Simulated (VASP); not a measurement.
## PbS (Galena): GW quasiparticle gap

Wanted: how far GW moves the Kohn-Sham levels of PbS (Galena). The cell is of the rock-salt type, one of the forms listed for this formula, which need not be the common one. The start is a cell from a database of measured crystal structures.

Method: LDA, spin-orbit coupling; plane waves and PAW (Pb_d_GW, S_GW), in the first sound run; inputs show where later runs differ, in VASP 6.6.1.

Report form: the programs' logs are mostly left out.

The database entry behind the starting cell differs from later determinations by our own check (about 0.1 % short), so it need not match the best structure at ambient conditions.

## (1) Starting point

The structure is cubic, space group Fm-3m (No. 225). Conventional cell: a = 5.931 Å, b = 5.931 Å, c = 5.931 Å, α = 90.00°, β = 90.00°, γ = 90.00°. Nearest to Pb lie 6 S at 2.97 Å. S has 6 Pb at 2.97 Å nearest. Farther neighbours and most contacts between anions are not listed.

## (2) Ground state

Many-body steps start from the orbitals of a self-consistent run, here LDA. EDIFF is tight for accurate orbitals, and a narrow smearing avoids fractional occupations.

Input file INCAR:

```
SYSTEM = PbS
PREC = Accurate
ENCUT = 300
EDIFF = 1E-08
NELM = 100
ISMEAR = 0
SIGMA = 0.01
LREAL = .FALSE.
ALGO = Normal
GGA = CA
LNONCOLLINEAR = .TRUE.
MAGMOM = 0 0 0 0 0 0
NBANDS = 34
GGA_COMPAT = .FALSE.
LASPH = .TRUE.
LSORBIT = .TRUE.
LORBIT = 11
LWAVE = .TRUE.
LCHARG = .FALSE.
KPAR = 8
```

Input file POSCAR:

```
PbS
1.0
    0.0000000000      2.9657500000      2.9657500000
    2.9657500000      0.0000000000      2.9657500000
    2.9657500000      2.9657500000      0.0000000000
Pb S
1 1
Direct
    0.0000000000      0.0000000000      0.0000000000
    0.5000000000      0.5000000000      0.5000000000
```

Input file KPOINTS:

```
Automatic mesh
0
Gamma
4 4 4
0 0 0
```

Potentials, in the order of the species: Pb_d_GW and S_GW (LDA family, release 64).

The run is started by

```sh
> mpirun -np 8 vasp_ncl
```

It took 8.2 s on 8 MPI ranks of Intel Xeon 6975P-C (Granite Rapids), shared host; peak memory 1.4 GiB; 58 s of CPU time.

The gap is read on the k-mesh alone, so it is an upper bound where the band edges lie off the mesh, and a coarse mesh can show a gap where there is none. LASPH is on here and off in scalar runs of this session, so a comparison with those holds both changes. VASP adds spin-orbit coupling inside the spheres on scalar-relativistic partial waves, which describe the 6p1/2 states imperfectly, so such gaps can be off by a tenth of an eV or more.

A gap read on the k-mesh alone can miss the band edges.

Numbers from this step:

| Quantity | Value |
| --- | --- |
| free energy (TOTEN) | -10.50 eV |
| Fermi energy | 3.411 eV |
| pressure | -4.861 GPa |
| gap on the k-mesh | 0.1252 eV |
| least direct gap on the k-mesh | 0.1252 eV |

The spin moment in the PAW sphere vanishes on all atoms.

On-site spin-orbit energy by atom:

| atom | on-site spin-orbit energy (eV) |
| --- | --- |
| Pb1 | -1.20 |
| S2 | 0.00 |

The cell has a gap of 0.125 eV on this mesh and a pressure of -4.9 GPa, which holds the misfit of the given cell and coordinates with this functional, and any error of cutoff, mesh and data sets.

## (3) Empty bands, SOC yes, program vasp ncl

ALGO = Exact makes the empty bands from the converged ground state in one step. LOPTICS writes the k-derivatives of the orbitals (WAVEDER), which give the long-wavelength limit of the screening.

Input file INCAR:

```
SYSTEM = PbS
PREC = Accurate
ENCUT = 300
ISMEAR = 0
SIGMA = 0.01
LREAL = .FALSE.
GGA = CA
LNONCOLLINEAR = .TRUE.
MAGMOM = 0 0 0 0 0 0
NBANDS = 312
GGA_COMPAT = .FALSE.
LASPH = .TRUE.
LSORBIT = .TRUE.
ALGO = Exact
NELM = 1
LWAVE = .TRUE.
LCHARG = .FALSE.
LOPTICS = .TRUE.
NEDOS = 1000
CSHIFT = 0.1
```

POSCAR is that of step 2.

KPOINTS is that of step 2.

The run is started by

```sh
> mpirun -np 8 vasp_ncl
```

Elapsed: 9.4 s, on 8 MPI ranks; peak memory 1.4 GiB; 67 s of CPU time.

Numbers from this step:

* gap on the k-mesh: 0.1251 eV
* least direct gap on the k-mesh: 0.1251 eV

WAVECAR now holds 312 bands for 22 electrons. Its independent-particle dielectric tensor has xx, yy, zz = 14.7, 14.7, 14.7 on this mesh. It isn't tested for convergence in mesh or bands and lacks local fields, and at a small direct gap a coarse mesh makes it too large, which overscreens the GW step.

## (4) evGW0

This step: evGW0 on LDA, spin-orbit coupling; plane waves and PAW (Pb_d_GW, S_GW) (VASP 6.6.1).

The lowest NBANDSGW levels in G are updated for four passes while W stays fixed, so the result depends less on the starting levels.

Edit INCAR of step 3 so:

```diff
@@ -13,8 +13,9 @@
 LSORBIT = .TRUE.
-ALGO = Exact
-NELM = 1
-LWAVE = .TRUE.
+ALGO = EVGW0
+NELMGW = 4
+ENCUTGW = 120
+NOMEGA = 48
+PRECFOCK = Fast
+NBANDSGW = 40
+LWAVE = .FALSE.
 LCHARG = .FALSE.
-LOPTICS = .TRUE.
-NEDOS = 1000
-CSHIFT = 0.1
```

POSCAR is that of step 3.

KPOINTS is that of step 3.

The run is started by

```sh
> mpirun -np 8 vasp_ncl
```

Wall time 4.7 min (8 MPI ranks).

The run ended with an error.

VASP's message: “ERROR in DETERMINE_SLOT_INTER_WEIGHT: the frequency range is not sufficient”. No number of this run is used.

## (5) Another starting point

This step: LDA; plane waves and PAW (Pb_d_GW, S_GW) (VASP 6.6.1).

To see what spin-orbit coupling does, the chain is made again without it, in the collinear program, without some tags that the first chain set (LASPH or GGA_COMPAT, as the inputs show), and with about half as many bands, since a spinor band holds one electron. A small SIGMA keeps every occupation at zero or full.

Input file INCAR:

```
SYSTEM = PbS
PREC = Accurate
ENCUT = 300
EDIFF = 1E-08
NELM = 100
ISMEAR = 0
SIGMA = 0.01
LREAL = .FALSE.
ALGO = Normal
GGA = CA
NBANDS = 17
LORBIT = 11
LWAVE = .TRUE.
LCHARG = .FALSE.
KPAR = 8
```

POSCAR is that of step 4.

KPOINTS is that of step 4.

The run is started by

```sh
> mpirun -np 8 vasp_std
```

Wall time 2 s (8 MPI ranks); peak memory 1 GiB; 9.8 s of CPU time.

Numbers from this step:

| Quantity | Value |
| --- | --- |
| free energy (TOTEN) | -9.958 eV |
| Fermi energy | 3.694 eV |
| pressure | -3.186 GPa |
| gap on the k-mesh | 0.2048 eV |
| least direct gap on the k-mesh | 0.2048 eV |

The run ends at a pressure of -3.19 GPa.

## (6) Empty bands, SOC no, program vasp std

The empty bands are made again, for the run that follows.

Input file INCAR:

```
SYSTEM = PbS
PREC = Accurate
ENCUT = 300
ISMEAR = 0
SIGMA = 0.01
LREAL = .FALSE.
GGA = CA
NBANDS = 160
ALGO = Exact
NELM = 1
LWAVE = .TRUE.
LCHARG = .FALSE.
LOPTICS = .TRUE.
NEDOS = 1000
CSHIFT = 0.1
```

POSCAR is that of step 5.

KPOINTS is that of step 5.

The run is started by

```sh
> mpirun -np 8 vasp_std
```

Run time: 2.8 s. Hardware: 8 MPI ranks; peak memory 0.99 GiB; 15 s of CPU time.

WAVECAR now holds 160 bands for 22 electrons.

## (7) G0W0

This step: G0W0 on LDA; plane waves and PAW (Pb_d_GW, S_GW) (VASP 6.6.1).

G0W0 keeps orbitals and screening fixed and shifts each of the lowest NBANDSGW levels once.

Input file INCAR:

```
SYSTEM = PbS
PREC = Accurate
ENCUT = 300
ISMEAR = 0
SIGMA = 0.01
LREAL = .FALSE.
GGA = CA
NBANDS = 160
ALGO = EVGW0
NELMGW = 1
ENCUTGW = 120
NOMEGA = 48
PRECFOCK = Fast
NBANDSGW = 24
LWAVE = .FALSE.
LCHARG = .FALSE.
```

POSCAR is that of step 6.

KPOINTS is that of step 6.

The run is started by

```sh
> mpirun -np 8 vasp_std
```

Wall time 41 s (8 MPI ranks); peak memory 1.4 GiB.

This step gave:

```yaml
quasiparticle_gap_on_the_mesh: 1.218 eV
smallest_direct_quasiparticle_gap_on_the_mesh: 1.218 eV
gap_of_the_starting_orbitals_on_the_mesh: 0.2047 eV
```

GW takes the gap from 0.205 to 1.218 eV. Spin-orbit coupling is left out. The value holds for 160 bands, ENCUTGW = 120 eV and this mesh, and isn't shown to be converged in them. VASP warns that the automatic setting of its frequency mesh failed and advises more k points, so the value is in doubt.

## (8) Results

```json
{"G0W0 on LDA, 160 bands, ENCUTGW 120 eV, NOMEGA 48, mesh 4×4×4": "0.205 → 1.218 eV"}
```

**Reading.** G0W0 gives a quasiparticle gap of 1.218 eV on the mesh, 1.01 eV over the LDA gap on the same mesh. On this mesh the starting valence top lies at (0.5, 0, 0) and the conduction bottom at (0.5, 0, 0), so the starting gap is direct. Bands, response cutoff and mesh weren't tested for convergence, and band edges off the mesh aren't seen. The evGW0 run ended without a result (crashed). With Pb_d_GW the G0W0 gap depends strongly on the data set, and sets that hold fewer semicore states can leave it several tenths of an eV too wide. In Pb_d_GW the d shell is in the valence without all the semicore s and p states of the same shell; those stay frozen in the core, and how far that moves the GW gap wasn't tested here. The given cell is kept, although it stands at -4.9 GPa at LDA and ENCUT = 300 eV, which holds the mismatch of the given cell with this functional, any error of the entry itself and any basis-set error. VASP warned that the automatic setting of its frequency mesh failed, and advised more k points, in all GW runs. Those values are in doubt. Not tabulated here, as repeats of values shown or as unfit to read for their mesh, reference level or band range: eps2 curves (empty bands); eps1 curves and static values (empty bands); gaps (empty bands).

## A fault in the set-up: too few frequencies

The log of the run of step 7 holds a warning that should have been acted on:

```text
 -----------------------------------------------------------------------------
|                                                                             |
|           W    W    AA    RRRRR   N    N  II  N    N   GGGG   !!!           |
|           W    W   A  A   R    R  NN   N  II  NN   N  G    G  !!!           |
|           W    W  A    A  R    R  N N  N  II  N N  N  G       !!!           |
|           W WW W  AAAAAA  RRRRR   N  N N  II  N  N N  G  GGG   !            |
|           WW  WW  A    A  R   R   N   NN  II  N   NN  G    G                |
|           W    W  A    A  R    R  N    N  II  N    N   GGGG   !!!           |
|                                                                             |
|     Automatic setting of frequency mesh for GW failed. Frequency mesh       |
|     properly not suitable for determining QP energies. Consider             |
|     increasing number of kpoints.                                           |
|                                                                             |
 -----------------------------------------------------------------------------
```

With NOMEGA = 48 and the range left to VASP, the grid reaches 271 eV, and near 10 eV its points lie 1.88 eV apart. Its first step, 1.98 eV, is too large beside a starting gap of 0.20 eV. The warning suggests more k points, but the grid itself can be refined on the same mesh. Unless CSHIFT is set, fewer frequencies also mean a wider broadening of the response, and a wide broadening shifts the quasiparticle levels.

The cure is more frequencies, with the end of the grid's dense part (OMEGAMAX) set by hand. CSHIFT is fixed as well, or the broadening would change with every grid. After a fresh ground state and empty bands, the GW step runs with these changes:

```diff
-NOMEGA = 48
+NOMEGA = 384
+MAXMEM = 1400
+OMEGAMAX = 30
+CSHIFT = 0.2
```

MAXMEM only caps each rank's memory. Started by `mpirun -np 8 vasp_std`, it gives these band edges in OUTCAR:

```text
 k-point   3 :       0.5000    0.0000    0.0000
  band No.  KS-energies  QP-energies   sigma(KS)   V_xc(KS)     V^pw_x(r,r')   Z            occupation Imag(sigma)
    ...
     11       3.5544       3.1169     -13.6577     -13.0547     -14.5623       0.7256       2.0000       0.0396
     12       3.7591       3.6834      -9.7273      -9.6267      -6.2478       0.7526       0.0000      -0.0512
```

The series that tests it:

| run | NOMEGA | OMEGAMAX (eV) | CSHIFT (eV) | spacing near 10 eV (eV) | grid warning | gap (eV) | wall time |
| --- | --- | --- | --- | --- | --- | --- | --- |
| first run | 48 | default | default | 1.88 | yes | 1.218 | 41 s |
| the same again | 48 | default | default | 1.88 | yes | 1.218 | 41 s |
| test | 192 | 30 | 0.4 | 0.12 | yes | 0.614 | 40 s |
| test | 192 | 30 | 0.2 | 0.12 | yes | 0.569 | 44 s |
| rerun | 384 | 30 | 0.2 | 0.07 | no | 0.567 | 59 s |
| test | 384 | 30 | 0.1 | 0.07 | no | 0.550 | 57 s |

Doubling the grid from 192 to 384 points moves the gap by 2 meV, and the warning is gone. Halving the broadening from 0.4 to 0.2 eV moves it by 45 meV, and halving it again by 16 meV. The rerun is thus converged in the frequency integration to about 0.04 eV. Differences are taken before rounding. The first run was on 8 MPI ranks of Intel Xeon 6975P-C (Granite Rapids), shared host. The new runs used another build of VASP 6.6.1, on 8 MPI ranks of AMD EPYC (Zen 4) in a virtual machine, shared host.

The quasiparticle gap on this mesh is 0.57 eV, not 1.22 eV: the first grid put it 0.65 eV (115 %) too high. The GW correction to the starting gap is +0.36 eV in place of +1.01 eV. Any other number above that rests on the quasiparticle levels is still that of the coarse grid. Convergence in the bands, the response cutoff and the k mesh is a separate matter, which this test doesn't settle.

[Lines on the potential files, build, host, timing and source positions are cut from VASP's logs without a mark.]

[Logs are printed without paths, hosts, clocks, repeated set-up lines and the standing remarks that a program may print on its own settings, such as how far it seeks lower states.]

[Hosts, paths, dates, database ids (printed as entryN), source tags and the programs' standing remarks are cut or masked in the printed files.]

[Pressures printed for these runs are not shown converged in the cutoff: they can be off by several GPa and have the wrong sign.]

[In band tables of VASP the shares of atoms and orbitals are scaled to a sum of 1 inside the atoms' spheres.]
